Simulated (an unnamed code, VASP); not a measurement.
# Cross-check of ZrSe2 between VASP and the unnamed code, part 2 of 3

Aim: how closely do two programs agree when they are given the same cell, functional and k mesh?  The cell comes out of the VASP series on this material, whose earlier steps may have relaxed, scaled or displaced it; both programs get it as it stands.

VASP 6.6.1 and the unnamed code.

So far: Starting point; VASP: zone-centre phonons, PBE.

**2. VASP: zone-centre phonons, PBE (continued)**

Level of this step: PBE; plane waves and PAW (Zr_sv, Se) (VASP).

OUTCAR, selected parts (step 2):

```text
ion  position               nearest neighbor table
   1  0.000  0.000  0.000-   2 2.70   3 2.70   2 2.70   3 2.70   3 2.70   2 2.70
   2  0.333  0.667  0.255-   1 2.70   1 2.70   1 2.70
   3  0.667  0.333  0.745-   1 2.70   1 2.70   1 2.70

  LATTYP: Found a hexagonal cell.
 ALAT       =     3.7980000000
 C/A-ratio  =     1.6303317536

 Subroutine GETGRP returns: Found 12 space group operations
 (whereof 12 operations were pure point group operations)

The static configuration has the point symmetry D_3d.

 Found    100 irreducible k-points:

   k-points           NKPTS =    100   k-points in BZ     NKDIM =    100   number of bands    NBANDS=     18

   dimension x,y,z NGX =    28 NGY =   28 NGZ =   40
   dimension x,y,z NGXF=    56 NGYF=   56 NGZF=   80

   ENCUT  =  400.0 eV  29.40 Ry    5.42 a.u.   6.19  6.19 10.10*2*pi/ulx,y,z

   NELECT =      24.0000    total number of electrons

 k-points in reciprocal lattice and weights: Automatic mesh
   0.00000000  0.00000000  0.00000000       0.001
   0.08333333 -0.00000000  0.00000000       0.007
   0.16666667  0.00000000  0.00000000       0.007
   0.25000000 -0.00000000  0.00000000       0.007
   0.33333333 -0.00000000  0.00000000       0.007
   0.41666667 -0.00000000  0.00000000       0.007
   0.50000000 -0.00000000  0.00000000       0.003
   0.08333333  0.08333333  0.00000000       0.007
   0.16666667  0.08333333  0.00000000       0.014
[...]
0.33333333  0.25000000  0.50000000       0.014
   0.33333333  0.33333333  0.50000000       0.002

 average (electrostatic) potential at core
       1 -80.2285       2 -53.3752       3 -53.3752

  Total        0.1337514      0.1337513      0.6885285      0.0000000      0.0000000      0.0000000
  in kB        2.7703677      2.7703668     14.2613636      0.0000000      0.0000000      0.0000000
  external PRESSURE =       6.6006994 kB  Pullay stress =       0.0000000 kB

  energy-cutoff  :      400.00
  volume of cell :       77.35
      direct lattice vectors                 reciprocal lattice vectors
     3.798000000  0.000000000  0.000000000     0.263296472  0.152014311  0.000000000
    -1.899000000  3.289164000  0.000000000     0.000000000  0.304028622  0.000000000
     0.000000000  0.000000000  6.192000000     0.000000000  0.000000000  0.161498708

 POSITION                                       TOTAL-FORCE (eV/Angst)
 -----------------------------------------------------------------------------------
      0.00000      0.00000      0.00000        -0.000000      0.000000      0.000000
     -0.00000      2.19278      1.57709         0.000000      0.000000      0.006535
      1.89900      1.09639      4.61491        -0.000000      0.000000     -0.006535
 -----------------------------------------------------------------------------------
    total drift:                               -0.000000      0.000000      0.000000

 MACROSCOPIC STATIC DIELECTRIC TENSOR (including local field effects in DFT)
 ------------------------------------------------------
          16.382243     0.000000     0.000000
           0.000000    16.382239     0.000000
           0.000000    -0.000000     7.609208
 ------------------------------------------------------

 PIEZOELECTRIC TENSOR (including local field effects)  for field in x, y, z        (C/m^2)
          XX          YY          ZZ          XY          YZ          ZX
  --------------------------------------------------------------------------------
  x     0.00000     0.00000     0.00000     0.00000     0.00000     0.00000
  y     0.00000     0.00000     0.00000     0.00000     0.00000     0.00000
  z     0.00000     0.00000     0.00000     0.00000     0.00000     0.00000

 BORN EFFECTIVE CHARGES (including local field effects) (in |e|, cummulative output)
 ---------------------------------------------------------------------------------
 ion    1
    1     7.64563     0.00000     0.00000
    2     0.00000     7.64562     0.00000
    3     0.00000     0.00000     1.96276
 ion    2
    1    -3.82281     0.00000     0.00000
    2     0.00000    -3.82281     0.00000
    3     0.00000     0.00000    -0.98138
 ion    3
    1    -3.82281     0.00000     0.00000
    2     0.00000    -3.82281     0.00000
    3     0.00000     0.00000    -0.98138

 Eigenvectors and eigenvalues of the dynamical matrix
 ----------------------------------------------------

   1 f  =    7.181461 THz    45.122448 2PiTHz  239.547743 cm-1    29.700122 meV
             X         Y         Z           dx          dy          dz
      0.000000  0.000000  0.000000     0.000000   -0.000000   -0.796181
     -0.000002  2.192777  1.577092     0.000000   -0.000000    0.427841
      1.899002  1.096387  4.614908    -0.000000    0.000000    0.427841

   2 f  =    5.608819 THz    35.241247 2PiTHz  187.090051 cm-1    23.196200 meV
             X         Y         Z           dx          dy          dz
      0.000000  0.000000  0.000000     0.000000   -0.000000   -0.000000
     -0.000002  2.192777  1.577092     0.000000   -0.000000    0.707107
      1.899002  1.096387  4.614908    -0.000000    0.000000   -0.707107

   3 f  =    4.257179 THz    26.748646 2PiTHz  142.004211 cm-1    17.606270 meV
             X         Y         Z           dx          dy          dz
      0.000000  0.000000  0.000000     0.000000   -0.000000    0.000000
     -0.000002  2.192777  1.577092     0.707107    0.000000   -0.000000
      1.899002  1.096387  4.614908    -0.707107   -0.000000    0.000000

   4 f  =    4.257179 THz    26.748642 2PiTHz  142.004191 cm-1    17.606268 meV
             X         Y         Z           dx          dy          dz
      0.000000  0.000000  0.000000    -0.000000    0.000000   -0.000000
     -0.000002  2.192777  1.577092    -0.000000    0.707107    0.000000
      1.899002  1.096387  4.614908     0.000000   -0.707107   -0.000000

   5 f  =    3.118948 THz    19.596927 2PiTHz  104.036899 cm-1    12.898926 meV
             X         Y         Z           dx          dy          dz
      0.000000  0.000000  0.000000     0.801168    0.000000    0.000000
     -0.000002  2.192777  1.577092    -0.423161   -0.000000   -0.000000
      1.899002  1.096387  4.614908    -0.423161   -0.000000    0.000000

   6 f  =    3.118947 THz    19.596924 2PiTHz  104.036884 cm-1    12.898924 meV
             X         Y         Z           dx          dy          dz
      0.000000  0.000000  0.000000    -0.000000    0.801168   -0.000000
     -0.000002  2.192777  1.577092     0.000000   -0.423161    0.000000
      1.899002  1.096387  4.614908     0.000000   -0.423161   -0.000000

   7 f/i=    0.000401 THz     0.002518 2PiTHz    0.013365 cm-1     0.001657 meV
             X         Y         Z           dx          dy          dz
      0.000000  0.000000  0.000000    -0.000000    0.000000    0.605059
     -0.000002  2.192777  1.577092    -0.000000    0.000000    0.562985
      1.899002  1.096387  4.614908    -0.000000    0.000000    0.562985

   8 f/i=    0.026021 THz     0.163497 2PiTHz    0.867980 cm-1     0.107616 meV
             X         Y         Z           dx          dy          dz
      0.000000  0.000000  0.000000     0.000003   -0.598440    0.000000
     -0.000002  2.192777  1.577092     0.000003   -0.566511    0.000000
      1.899002  1.096387  4.614908     0.000003   -0.566511    0.000000

   9 f/i=    0.026021 THz     0.163497 2PiTHz    0.867980 cm-1     0.107616 meV
             X         Y         Z           dx          dy          dz
      0.000000  0.000000  0.000000    -0.598440   -0.000003   -0.000000
     -0.000002  2.192777  1.577092    -0.566511   -0.000003   -0.000000
      1.899002  1.096387  4.614908    -0.566511   -0.000003   -0.000000

 MACROSCOPIC STATIC DIELECTRIC TENSOR IONIC CONTRIBUTION
 ------------------------------------------------------
          59.345694     0.000000     0.000000
           0.000000    59.345677    -0.000000
           0.000000    -0.000000     0.738595
 ------------------------------------------------------

 ELASTIC MODULI CONTR FROM IONIC RELAXATION (kBar)
 Direction    XX          YY          ZZ          XY          YZ          ZX
 --------------------------------------------------------------------------------
 XX        -359.3002   -231.1199   -493.7868      0.0000    194.7599     -0.0000
 YY        -231.1199   -359.3000   -493.7867      0.0000   -194.7599     -0.0000
 ZZ        -493.7868   -493.7867   -825.9388      0.0000     -0.0000     -0.0000
 XY           0.0000      0.0000      0.0000    -64.0901     -0.0000    178.4458
 YZ         194.7599   -194.7599     -0.0000     -0.0000   -591.8452      0.0000
 ZX          -0.0000     -0.0000     -0.0000    178.4458      0.0000   -496.8458
 --------------------------------------------------------------------------------

 PIEZOELECTRIC TENSOR IONIC CONTR  for field in x, y, z        (C/m^2)
          XX          YY          ZZ          XY          YZ          ZX
  --------------------------------------------------------------------------------
  x    -0.00000     0.00000    -0.00000    -0.00000     0.00000     0.00000
  y    -0.00000    -0.00000    -0.00000    -0.00000    -0.00000     0.00000
  z     0.00000     0.00000     0.00000     0.00000     0.00000    -0.00000
```

Energies printed during the response cycles are not total energies of the cell. The dielectric response converges more slowly with the mesh than energies do, so tensor and charges may still move on a finer one.

Run times and hardware (PBE, ZrSe2, 3 atoms, k-mesh 12×12×6), on shared hosts:

| program | run | cutoff | hardware | wall time |
| --- | --- | --- | --- | --- |
| VASP | DFPT phonons and dielectric response | 400 eV | 4 MPI ranks of Intel Xeon 6975P-C (Granite Rapids) | not given |
| unnamed code | DFPT phonons | 420 eV | 4 threads of AMD EPYC 9B14 (Zen 4) | 2.1 min |

**Correction: too coarse a k mesh for the dielectric tensor**

The dielectric tensor of VASP's phonon run of ZrSe2 at PBE comes from a 12×12×6 mesh. It converges far more slowly with the k mesh than the energy does, because the transitions with the least energy weigh most and often lie in a small part of the zone. VASP doesn't warn of that, so only denser meshes can show it.

The rerun has a denser mesh (without the modes, to save time). Changes to INCAR:

```diff
-KPAR = 4
+KPAR = 16
-IBRION = 8
```

KPOINTS:

```
Automatic mesh
0
Gamma
24 24 12
0 0 0
```

KPAR shares the k points among the ranks. The runs side by side:

| run | k mesh | ε∞ xx | ε∞ zz | Born charge xx of the first Zr (e) | Born charge xx of the first Se (e) |
| --- | --- | --- | --- | --- | --- |
| first run | 12×12×6 | 16.382 | 7.609 | 7.646 | -3.823 |
| the same again | 12×12×6 | 16.382 | 7.609 | 7.646 | -3.823 |
| test | 18×18×9 | 15.851 | 7.571 | 7.542 | -3.771 |
| rerun | 24×24×12 | 15.805 | 7.568 | 7.536 | -3.768 |

The last step of the series changes these results by at most 0.046 in ε∞ and 0.007 e, which is about how well the rerun is converged in this setting. The first run was on 4 MPI ranks of Intel Xeon 6975P-C (Granite Rapids), shared host. The new runs used another build of VASP 6.6.1, on 16 MPI ranks of AMD EPYC (Zen 4) in a virtual machine, shared host.

ε∞ xx goes from 16.382 to 15.805 (-3.5 %). These values supersede the first ones. Other numbers and conclusions that rest on the first run may be off too.

(Part 2 of 3 ends here.)

[Lines on the potential files, build, host, timing and source positions are cut from VASP's logs without a mark.]

[Logs are printed without paths, hosts, clocks, repeated set-up lines and the standing remarks that a program may print on its own settings, such as how far it seeks lower states.]

[Hosts, paths, dates, database ids (printed as entryN), source tags and the programs' standing remarks are cut or masked in the printed files.]
